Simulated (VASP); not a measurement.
# BaZnPF: formation energy of a vacancy on the Zn site

Aim: the formation energy and local structure of a vacancy on the Zn site in BaZnPF. The start is a cell from a database of measured crystal structures.

Calculated with VASP 6.6.1; PBE; plane waves and PAW (Ba_sv, Zn, P, F), in the first sound run; inputs show where later runs differ.

This is a report of a sequence of runs, with most program output left out.

## 1. The host crystal

Symmetry: P4/nmm, No. 129, tetragonal system. The conventional cell has a = 4.156 Å, b = 4.156 Å, c = 9.457 Å, α = 90.00°, β = 90.00°, γ = 90.00°. Ba has 4 F at 2.62 Å and 4 P at 3.41 Å nearest. Nearest to Zn lie 4 P at 2.51 Å. Nearest to P lie 4 Zn at 2.51 Å and 4 Ba at 3.41 Å. F has 4 Ba at 2.62 Å nearest. Farther neighbours and most contacts between anions are not listed.

## 2. Relaxing the host crystal

First cell and atoms are relaxed at a raised cutoff, so that later runs start from this functional's own cell.

INCAR reads:

```
SYSTEM = BaZnPF
PREC = Accurate
ENCUT = 520
EDIFF = 1E-06
NELM = 120
ISMEAR = 0
SIGMA = 0.05
LREAL = .FALSE.
ALGO = Normal
GGA = PE
NBANDS = 42
LORBIT = 11
LWAVE = .FALSE.
LCHARG = .FALSE.
KPAR = 4
LASPH = .TRUE.
IBRION = 2
NSW = 40
ISIF = 3
EDIFFG = -0.02
POTIM = 0.4
```

POSCAR reads:

```
BaZnPF
1.0
    4.1563400000      0.0000000000      0.0000000000
    0.0000000000      4.1563400000      0.0000000000
    0.0000000000      0.0000000000      9.4574300000
Ba Zn P F
2 2 2 2
Direct
    0.0000000000      0.5000000000      0.6682300000
    0.5000000000      0.0000000000      0.3317700000
    0.0000000000      0.0000000000      0.0000000000
    0.5000000000      0.5000000000      0.0000000000
    0.5000000000      0.0000000000      0.8509000000
    0.0000000000      0.5000000000      0.1491000000
    0.0000000000      0.0000000000      0.5000000000
    0.5000000000      0.5000000000      0.5000000000
```

KPOINTS reads:

```
Automatic mesh
0
Gamma
5 5 2
0 0 0
```

The projector-augmented-wave data sets are Ba_sv, Zn, P and F (PBE family, release 64).

Command:

```console
$ mpirun -np 4 vasp_std
```

Elapsed: 49 s, on 4 MPI ranks of Intel Xeon Platinum 8488C (Sapphire Rapids), shared host; peak memory 1.3 GiB.

The gap is read on the k-mesh alone, so it is an upper bound where the band edges lie off the mesh. Harder data sets than Ba_sv exist (the GW ones), and pressures, volumes and forces can shift noticeably with them. The run keeps the 16 symmetry operations of its start, so it cannot find a distortion of lower symmetry.

The steps of the relaxation:

```csv
step,energy less that of the first step (eV),largest force (eV/Å),pressure (GPa),volume (Å³)
1,0.0000,0.2970,1.79,163.38
2,-0.0262,0.1276,-0.08,167.73
3,-0.0262,0.1239,-0.02,167.61
4,-0.0274,0.0905,-0.02,167.64
5,-0.0288,0.0184,0.01,167.70
```

| conventional cell, symmetrised | before | after | change |
| --- | --- | --- | --- |
| a (Å) | 4.156 | 4.189 | +0.8 % |
| b (Å) | 4.156 | 4.189 | +0.8 % |
| c (Å) | 9.457 | 9.555 | +1.0 % |
| volume (Å³/atom) | 20.42 | 20.96 | +2.6 % |

The atoms that moved most (Å, as changes of fractional coordinates times the final cell):

```
atom     dx     dy      dz  length
 Ba1  0.000  0.000   0.018   0.018
 Ba2  0.000  0.000  -0.018   0.018
  P6  0.000  0.000  -0.014   0.014
  P5  0.000  0.000   0.014   0.014
```

The relaxed structure:

```xyz
8
Lattice="4.1894 0.0000 0.0000 0.0000 4.1894 0.0000 0.0000 0.0000 9.5550" Properties=species:S:1:pos:R:3 pbc="T T T"
Ba    0.0000    2.0947    6.4028
Ba    2.0947    0.0000    3.1522
Zn    0.0000    0.0000    0.0000
Zn    2.0947    2.0947    0.0000
P     2.0947    0.0000    8.1446
P     0.0000    2.0947    1.4103
F     0.0000    0.0000    4.7775
F     2.0947    2.0947    4.7775
```

A gap read on the k-mesh alone can miss the band edges.

This step gave:

```yaml
electronic_cycles: 39
electrons: 68
free_energy_toten: -35.39 eV
fermi_energy: 3.264 eV
metallic: no
gap_on_the_k_mesh: 0.4162 eV
least_direct_gap_on_the_k_mesh: 0.4162 eV
```

The run ended after 5 ionic steps, 0.029 eV below its first step, once forces and stress met EDIFFG = -0.02.

## 3. Screening in the host

Charged cells interact with their images through the host's screening, so the correction needs its dielectric constant.

INCAR reads:

```
SYSTEM = BaZnPF
PREC = Accurate
ENCUT = 400
EDIFF = 1E-08
NELM = 120
ISMEAR = 0
SIGMA = 0.05
LREAL = .FALSE.
ALGO = Normal
GGA = PE
NBANDS = 42
LWAVE = .FALSE.
LCHARG = .FALSE.
KPAR = 4
LASPH = .TRUE.
LEPSILON = .TRUE.
IBRION = 8
NSW = 1
```

POSCAR reads:

```
BaZnPF
1.0
    4.1894091261      0.0000000000      0.0000000000
    0.0000000000      4.1894091261      0.0000000000
    0.0000000000      0.0000000000      9.5549875554
Ba Zn P F
2 2 2 2
Direct
    0.0000000000      0.5000000000      0.6700992224
    0.5000000000      0.0000000000      0.3299007776
    0.0000000000      0.0000000000      0.0000000000
    0.5000000000      0.5000000000      0.0000000000
    0.5000000000      0.0000000000      0.8523970059
    0.0000000000      0.5000000000      0.1476029941
    0.0000000000      0.0000000000      0.5000000000
    0.5000000000      0.5000000000      0.5000000000
```

KPOINTS reads:

```
Automatic mesh
0
Gamma
5 5 3
0 0 0
```

Command:

```console
$ mpirun -np 4 vasp_std
```

Elapsed: 8.8 min, on 4 MPI ranks; peak memory 2.4 GiB.

Energies printed during the response cycles are not total energies of the cell. With a direct gap this small, the dielectric response converges slowly with the mesh, so tensor and charges are uncertain; a mesh that holds the point of the least gap tends to give too large a tensor.

This step gave:

- pressure of the cell: -2.218 GPa
- largest force of the cell: 0.01821 eV/Å
- gap on the k-mesh: 0.4152 eV
- least direct gap on the k-mesh: 0.4152 eV

Electronic dielectric tensor with local fields:

```
9.65 0.00 0.00
0.00 9.65 0.00
0.00 0.00 4.75
```

Ionic part of the static dielectric tensor:

```
14.40  0.00  0.00
 0.00 14.40  0.00
 0.00  0.00  9.61
```

Born effective charge (e), principal values of the symmetric part by kind of site:

```csv
atom,atoms with these values,low,middle,high,mean
Ba1,2,2.83,2.83,3.65,3.11
Zn3,2,0.46,2.50,2.50,1.82
P5,2,-4.06,-4.06,-1.52,-3.22
F7,2,-2.59,-1.27,-1.27,-1.71
```

In full for F7:

```
-1.27  0.00  0.00
 0.00 -1.27  0.00
 0.00  0.00 -2.59
```

Infrared lines, with heights relative to the strongest:

| position (cm⁻¹) | lines merged | squared mode dipole, relative |
| --- | --- | --- |
| 67 | 2 | 0.4 |
| 72 | 2 | 0.0 |
| 93 | 1 | 4.9 |
| 95 | 2 | 0.0 |
| 125 | 1 | 0.0 |
| 139 | 1 | 0.0 |
| 178 | 2 | 100 |
| 186 | 2 | 0.0 |
| 195 | 2 | 11 |
| 197 | 1 | 0.0 |
| 225 | 1 | 30 |
| 262 | 2 | 0.0 |
| 268 | 1 | 0.0 |
| 305 | 1 | 3.6 |

The electrons screen with a mean of 8.02 and the ions add 12.80; the sum enters the correction.

## 4. The perfect supercell

System of this step: BaZnPF. Symmetry: P4/nmm, No. 129, tetragonal system. Conventional cell: a = 4.189 Å, b = 4.189 Å, c = 9.555 Å, α = 90.00°, β = 90.00°, γ = 90.00°. Nearest to Ba lie 4 F at 2.65 Å and 4 P at 3.44 Å. Nearest to Zn lie 4 P at 2.53 Å. Nearest to P lie 4 Zn at 2.53 Å and 4 Ba at 3.44 Å. F has 4 Ba at 2.65 Å nearest. Farther neighbours and most contacts between anions are not listed.

The same cell, mesh and cutoff without the defect give the energy to subtract and, in a gapped host, the band edges to count from, so that most errors cancel.

INCAR reads:

```
SYSTEM = BaZnPF
PREC = Normal
ENCUT = 400
EDIFF = 1E-05
NELM = 120
ISMEAR = 0
SIGMA = 0.05
LREAL = Auto
ALGO = Fast
GGA = PE
NBANDS = 160
LORBIT = 11
LWAVE = .FALSE.
LCHARG = .FALSE.
NCORE = 4
LASPH = .TRUE.
```

POSCAR reads:

```
BaZnPF
1.0
    8.3788182522      0.0000000000      0.0000000000
    0.0000000000      8.3788182522      0.0000000000
    0.0000000000      0.0000000000      9.5549875554
Ba Zn P F
8 8 8 8
Direct
    0.0000000000      0.2500000000      0.6700992224
    0.0000000000      0.7500000000      0.6700992224
    0.5000000000      0.2500000000      0.6700992224
    0.5000000000      0.7500000000      0.6700992224
    0.2500000000      0.0000000000      0.3299007776
    0.2500000000      0.5000000000      0.3299007776
    0.7500000000      0.0000000000      0.3299007776
    0.7500000000      0.5000000000      0.3299007776
    0.0000000000      0.0000000000      0.0000000000
    0.0000000000      0.5000000000      0.0000000000
    0.5000000000      0.0000000000      0.0000000000
    0.5000000000      0.5000000000      0.0000000000
    0.2500000000      0.2500000000      0.0000000000
    0.2500000000      0.7500000000      0.0000000000
    0.7500000000      0.2500000000      0.0000000000
    0.7500000000      0.7500000000      0.0000000000
    0.2500000000      0.0000000000      0.8523970059
    0.2500000000      0.5000000000      0.8523970059
    0.7500000000      0.0000000000      0.8523970059
    0.7500000000      0.5000000000      0.8523970059
    0.0000000000      0.2500000000      0.1476029941
    0.0000000000      0.7500000000      0.1476029941
    0.5000000000      0.2500000000      0.1476029941
    0.5000000000      0.7500000000      0.1476029941
    0.0000000000      0.0000000000      0.5000000000
    0.0000000000      0.5000000000      0.5000000000
    0.5000000000      0.0000000000      0.5000000000
    0.5000000000      0.5000000000      0.5000000000
    0.2500000000      0.2500000000      0.5000000000
    0.2500000000      0.7500000000      0.5000000000
    0.7500000000      0.2500000000      0.5000000000
    0.7500000000      0.7500000000      0.5000000000
```

KPOINTS reads:

```
Automatic mesh
0
Gamma
2 2 1
0 0 0
```

Command:

```console
$ mpirun -np 4 vasp_std
```

The job ended after 43 s (4 MPI ranks; peak memory 0.73 GiB).

Numbers from this step:

```
electronic cycles   : 21
electrons           : 272
free energy (TOTEN) : -141.5328 eV
Fermi energy        : 3.263 eV
gap on the k-mesh   : 0.4055 eV
```

No direct gap is given, since this cell folds other wave vectors onto the zone centre.

At this cutoff and mesh the cell shows a pressure of -2.1 GPa, where the relaxation had removed it: an error of the smaller basis, which host and defect cells share.

The perfect cell has a gap of 0.41 eV on this mesh, with its valence-band top at 3.059 eV, and charged states follow.

## 5. Reference Zn

This step: PBE; plane waves and PAW (Zn) (VASP 6.6.1).

System of this step: Zn. Symmetry: P6_3/mmc, No. 194, hexagonal system. Conventional cell: a = 2.660 Å, b = 2.660 Å, c = 4.937 Å, α = 90.00°, β = 90.00°, γ = 120.00°. Nearest to Zn lie 12 Zn at 2.66 to 2.91 Å.

The reference for Zn is its crystal, relaxed at the cutoff of the large cell.

INCAR reads:

```
SYSTEM = Zn
PREC = Normal
ENCUT = 400
EDIFF = 1E-05
NELM = 120
ISMEAR = 1
SIGMA = 0.1
LREAL = Auto
ALGO = Fast
GGA = PE
NBANDS = 18
LORBIT = 11
LWAVE = .FALSE.
LCHARG = .FALSE.
KPAR = 4
LASPH = .TRUE.
IBRION = 2
NSW = 25
ISIF = 3
EDIFFG = -0.02
POTIM = 0.4
```

POSCAR reads:

```
Zn
1.0
    2.6600000000      0.0000000000      0.0000000000
   -1.3300000000      2.3036275741      0.0000000000
    0.0000000000      0.0000000000      4.9369600000
Zn
2
Direct
    0.0000000000      0.0000000000      0.0000000000
    0.3333333333      0.6666666667      0.5000000000
```

KPOINTS reads:

```
Automatic mesh
0
Gamma
11 11 6
0 0 0
```

The projector-augmented-wave data sets are Zn (PBE family, release 64).

Command:

```console
$ mpirun -np 4 vasp_std
```

Wall time 17 s (4 MPI ranks); peak memory 0.5 GiB; 62 s of CPU time.

The k-mesh is coarse for a metal. The run keeps the 24 symmetry operations of its start, so it cannot find a distortion of lower symmetry.

The steps of the relaxation:

```
step  energy less that of the first step (eV)  largest force (eV/Å)  pressure (GPa)  volume (Å³)
   1                                   0.0000                0.0000           -0.21        30.25
   2                                  -0.0015                0.0000           -1.35        30.18
   3                                  -0.0065                0.0000            0.16        29.96
   4                                  -0.0065                0.0000           -0.41        29.93
   5                                  -0.0063                0.0000           -0.71        29.89
   6                                  -0.0065                0.0000            0.19        29.80
   7                                  -0.0042                0.0000            0.49        29.61
   8                                  -0.0066                0.0000            0.50        29.77
   9                                  -0.0063                0.0000           -0.24        30.06
  10                                  -0.0067                0.0000            0.04        29.87
```

```
conventional cell, symmetrised  before  after  change
                         a (Å)   2.660  2.693  +1.2 %
                         b (Å)   2.660  2.693  +1.2 %
                         c (Å)   4.937  4.756  -3.7 %
              volume (Å³/atom)   15.13  14.93  -1.3 %
```

Final coordinates:

```xyz
2
Lattice="2.6928 0.0000 0.0000 -1.3464 2.3320 0.0000 0.0000 0.0000 4.7561" Properties=species:S:1:pos:R:3 pbc="T T T"
Zn    0.0000    0.0000    0.0000
Zn    0.0000    1.5547    2.3781
```

Numbers from this step:

| Property | Result |
| --- | --- |
| electronic cycles | 65 |
| electrons | 24 |
| free energy (TOTEN) | -2.205 eV |
| energy at zero smearing | -2.205 eV |
| Fermi energy | 3.324 eV |
| metallic | yes |

The run ended after 10 ionic steps, 0.007 eV below its first step, once forces and stress met EDIFFG = -0.02.

Energy at zero smearing: -2.20499 eV.

## 6. Relaxing the defect, charge 0

This step: PBE; plane waves and PAW (Ba_sv, Zn, P, F) (VASP 6.6.1).

System of this step: Ba8Zn7P8F8. The cell holds 31 atoms: 8 Ba, 7 Zn, 8 P and 8 F. Its edges and angles: a = 8.379 Å, b = 8.379 Å, c = 9.555 Å, α = 90.0°, β = 90.0°, γ = 90.0°. It derives from BaZnPF. Nearest the centre at fractional (0.000, 0.000, 0.000): P20 at 2.48 Å, P16 at 2.49 Å, P18 at 2.54 Å, P21 at 2.58 Å, Zn14 at 2.90 Å, Zn15 at 2.92 Å, Zn13 at 2.95 Å, Zn12 at 2.98 Å.

Atoms within 3.3 Å of the defect's centre start slightly displaced, with symmetry off, so that a distortion can develop. The atoms relax at the host's fixed cell.

INCAR reads:

```
SYSTEM = Ba8Zn7P8F8
PREC = Normal
ENCUT = 400
EDIFF = 1E-05
NELM = 120
ISMEAR = 0
SIGMA = 0.05
LREAL = Auto
ALGO = Fast
GGA = PE
NBANDS = 152
LORBIT = 11
LWAVE = True
LCHARG = .TRUE.
NCORE = 4
LASPH = .TRUE.
IBRION = 2
NSW = 50
ISIF = 2
EDIFFG = -0.03
POTIM = 0.4
MAXMIX = 40
ISYM = 0
```

POSCAR reads:

```
Ba8Zn7P8F8
1.0
    8.3788182522      0.0000000000      0.0000000000
    0.0000000000      8.3788182522      0.0000000000
    0.0000000000      0.0000000000      9.5549875554
Ba Zn P F
8 7 8 8
Direct
    0.0000000000      0.2500000000      0.6700992200
    0.0000000000      0.7500000000      0.6700992200
    0.5000000000      0.2500000000      0.6700992200
    0.5000000000      0.7500000000      0.6700992200
    0.2500000000      0.0000000000      0.3299007800
    0.2500000000      0.5000000000      0.3299007800
    0.7500000000      0.0000000000      0.3299007800
    0.7500000000      0.5000000000      0.3299007800
    0.0000000000      0.5000000000      0.0000000000
    0.5000000000      0.0000000000      0.0000000000
    0.5000000000      0.5000000000      0.0000000000
    0.2519364700      0.2507685800      0.0011157700
    0.2476589900      0.7495359200      0.0024614600
    0.7553471700      0.2454919700      0.0047533000
    0.7548188500      0.7527974500      0.0008303200
    0.2488760100      0.0052203800      0.8585516700
    0.2500000000      0.5000000000      0.8523970100
    0.7456736700      0.9999840500      0.8544581500
    0.7500000000      0.5000000000      0.8523970100
    0.0024921500      0.2457603200      0.1455254300
    0.9984373600      0.7458115700      0.1530641200
    0.5000000000      0.2500000000      0.1476029900
    0.5000000000      0.7500000000      0.1476029900
    0.0000000000      0.0000000000      0.5000000000
    0.0000000000      0.5000000000      0.5000000000
    0.5000000000      0.0000000000      0.5000000000
    0.5000000000      0.5000000000      0.5000000000
    0.2500000000      0.2500000000      0.5000000000
    0.2500000000      0.7500000000      0.5000000000
    0.7500000000      0.2500000000      0.5000000000
    0.7500000000      0.7500000000      0.5000000000
```

KPOINTS reads:

```
Automatic mesh
0
Gamma
2 2 1
0 0 0
```

The projector-augmented-wave data sets are Ba_sv, Zn, P and F (PBE family, release 64).

Command:

```console
$ mpirun -np 4 vasp_std
```

Run time: 4.2 min. Hardware: 4 MPI ranks; peak memory 0.8 GiB; 16 min of CPU time.

Relaxation path:

```
step  energy less that of the first step (eV)  largest force (eV/Å)
   1                                   0.0000                0.5384
   2                                  -0.0586                0.4300
   3                                  -0.1353                0.1587
   4                                  -0.1362                0.1704
   5                                  -0.1490                0.1401
   6                                  -0.1624                0.1027
   7                                  -0.1630                0.0956
   8                                  -0.1684                0.0524
   9                                  -0.1697                0.0468
  10                                  -0.1697                0.0492
  11                                  -0.1706                0.0335
  12                                  -0.1709                0.0225
```

The atoms that moved most (Å):

```
atom      dx      dy      dz  length
Zn12  -0.111  -0.103  -0.004   0.151
Zn13  -0.085   0.108  -0.013   0.138
Zn14   0.067  -0.073  -0.040   0.106
Zn15   0.070   0.080   0.000   0.106
 P20  -0.016   0.083   0.016   0.086
 P16   0.060  -0.043  -0.037   0.083
 P21   0.013  -0.025  -0.050   0.058
 F25   0.000  -0.002   0.047   0.047
```

Final coordinates:

```xyz
31
Lattice="8.3788 0.0000 0.0000 0.0000 8.3788 0.0000 0.0000 0.0000 9.5550" Properties=species:S:1:pos:R:3 pbc="T T T"
Ba   -0.0003    2.0840    6.4248
Ba   -0.0004    6.2916    6.4243
Ba    4.1897    2.0823    6.3936
Ba    4.1881    6.2942    6.3933
Ba    2.0871   -0.0006    3.1383
Ba    2.0864    4.1882    3.1747
Ba    6.2925   -0.0013    3.1401
Ba    6.2937    4.1870    3.1744
Zn    0.0018    4.1838    0.0203
Zn    4.1852   -0.0027   -0.0065
Zn    4.1993    4.1940    0.0073
Zn    2.0002    1.9985    0.0065
Zn    1.9898    6.3878    0.0106
Zn    6.3957    1.9844    0.0056
Zn    6.3940    6.3872    0.0077
P     2.1451    0.0004    8.1660
P     2.0933    4.1923    8.1779
P     6.2282    8.3740    8.1592
P     6.2931    4.1866    8.1741
P     0.0046    2.1421    1.4067
P     8.3786    6.2241    1.4121
P     4.1966    2.0901    1.3882
P     4.1928    6.2910    1.3963
F     0.0001   -0.0009    4.7809
F     0.0005    4.1875    4.8245
F     4.1885   -0.0009    4.7416
F     4.1891    4.1881    4.7855
F     2.0849    2.0837    4.7826
F     2.0847    6.2935    4.7819
F     6.2931    2.0829    4.7828
F     6.2924    6.2926    4.7827
```

This step gave:

* electronic cycles: 100
* electrons: 260
* free energy (TOTEN): -138.6069 eV
* energy at zero smearing: -138.6063 eV
* Fermi energy: 2.720 eV

Valence density in the ac plane at fractional y = 0.000, through the centre, with atoms of Ba and Zn and P and F within 0.45 Å of it. It is the smooth field of the valence electrons, not physical close to the nuclei.

Ten steps, logarithmic in the rise over the least value, from '0' (0 e/Å³) to '9' (16 e/Å³), each cell a mean:
```
11122232237985323322111
11223333334553333333211
11233323332222333233221
11233203322222332033221
11233333322112233333221
11223333221112233332211
11122222211111222222111
11111111111111111111111
11111111111111111111111
32211111122322111111123
65311111124653211111236
97421111237985211111258
86322222236885222222247
43223443224543233443234
22234444322222344444322
11244334421112344344321
11244444421112344344321
11234444321111244444221
11123333211111223332211
11112222111111112221111
11111111112222111111111
11111111122332211111111
11111111235774221111111
11112222248996322221111
```
Columns run along a (8.4 Å), rows up along c (9.6 Å). Atoms in or near the plane, at fractional coordinates: Ba at (0.25, 0.33), Ba at (0.75, 0.33), Zn at (0.50, 0.00), P at (0.26, 0.85), P at (0.74, 0.85), F at (0.00, 0.50), F at (0.50, 0.50).

The run ended after 12 ionic steps, 0.171 eV below its first step, once the forces on the free atoms met EDIFFG = -0.03.

The 4 first neighbours (P) lie 2.53 Å from the site in the perfect crystal and 2.56 Å on average after the relaxation (+1.6 %).

Levels at the Fermi energy are partly filled: the carrier is shared among close levels or spread over a band.

## A fault in the set-up: too coarse a k mesh for the dielectric tensor

The dielectric tensor of the dielectric run in step 3 comes from a 5×5×3 mesh. It converges far more slowly with the k mesh than the energy does, because the transitions with the least energy weigh most and often lie in a small part of the zone. VASP doesn't warn of that, so only denser meshes can show it.

The rerun has a denser mesh (without the modes, to save time). Changes to INCAR:

```diff
-IBRION = 8
-NSW = 1
```

KPOINTS:

```
Automatic mesh
0
Gamma
15 15 9
0 0 0
```

VASP rounds the bands to 44 for these ranks. The runs side by side:

| run | k mesh | ε∞ xx | Born charge xx of the first Ba (e) | Born charge xx of the first Zn (e) | Born charge xx of the first P (e) | wall time |
| --- | --- | --- | --- | --- | --- | --- |
| first run | 5×5×3 | 9.652 | 2.833 | 2.498 | -4.064 | 8.8 min |
| the same again | 5×5×3 | 9.652 | 2.833 | 2.498 | -4.064 | 3.2 min |
| test | 8×8×5 | 8.470 | 2.698 | 2.351 | -3.687 | 3 min |
| test | 10×10×6 | 8.304 | 2.683 | 2.337 | -3.648 | 5.1 min |
| rerun | 15×15×9 | 8.242 | 2.678 | 2.333 | -3.636 | 10 min |

The last step of the series changes these results by at most 0.063 in ε∞ and 0.012 e, which is about how well the rerun is converged in this setting. The first run was on 4 MPI ranks of Intel Xeon Platinum 8488C (Sapphire Rapids), shared host. The new runs used another build of VASP 6.6.1, on 16 MPI ranks of AMD EPYC (Zen 5) in a virtual machine, shared host.

ε∞ xx goes from 9.652 to 8.242 (-14.6 %), the Born charge xx of the first Ba goes from 2.833 to 2.678 e (-5.5 %) and the Born charge xx of the first Zn goes from 2.498 to 2.333 e (-6.6 %). The new values replace the first ones. The other numbers above are still those of the first settings.

(Part 1 of 3 ends here.)

[Lines on the potential files, build, host, timing and source positions are cut from VASP's logs without a mark.]

[Logs are printed without paths, hosts, clocks, repeated set-up lines and the standing remarks that a program may print on its own settings, such as how far it seeks lower states.]

[Hosts, paths, dates, database ids (printed as entryN), source tags and the programs' standing remarks are cut or masked in the printed files.]

[Runs that stopped without an error message from VASP are left out.]

[In band tables of VASP the shares of atoms and orbitals are scaled to a sum of 1 inside the atoms' spheres.]
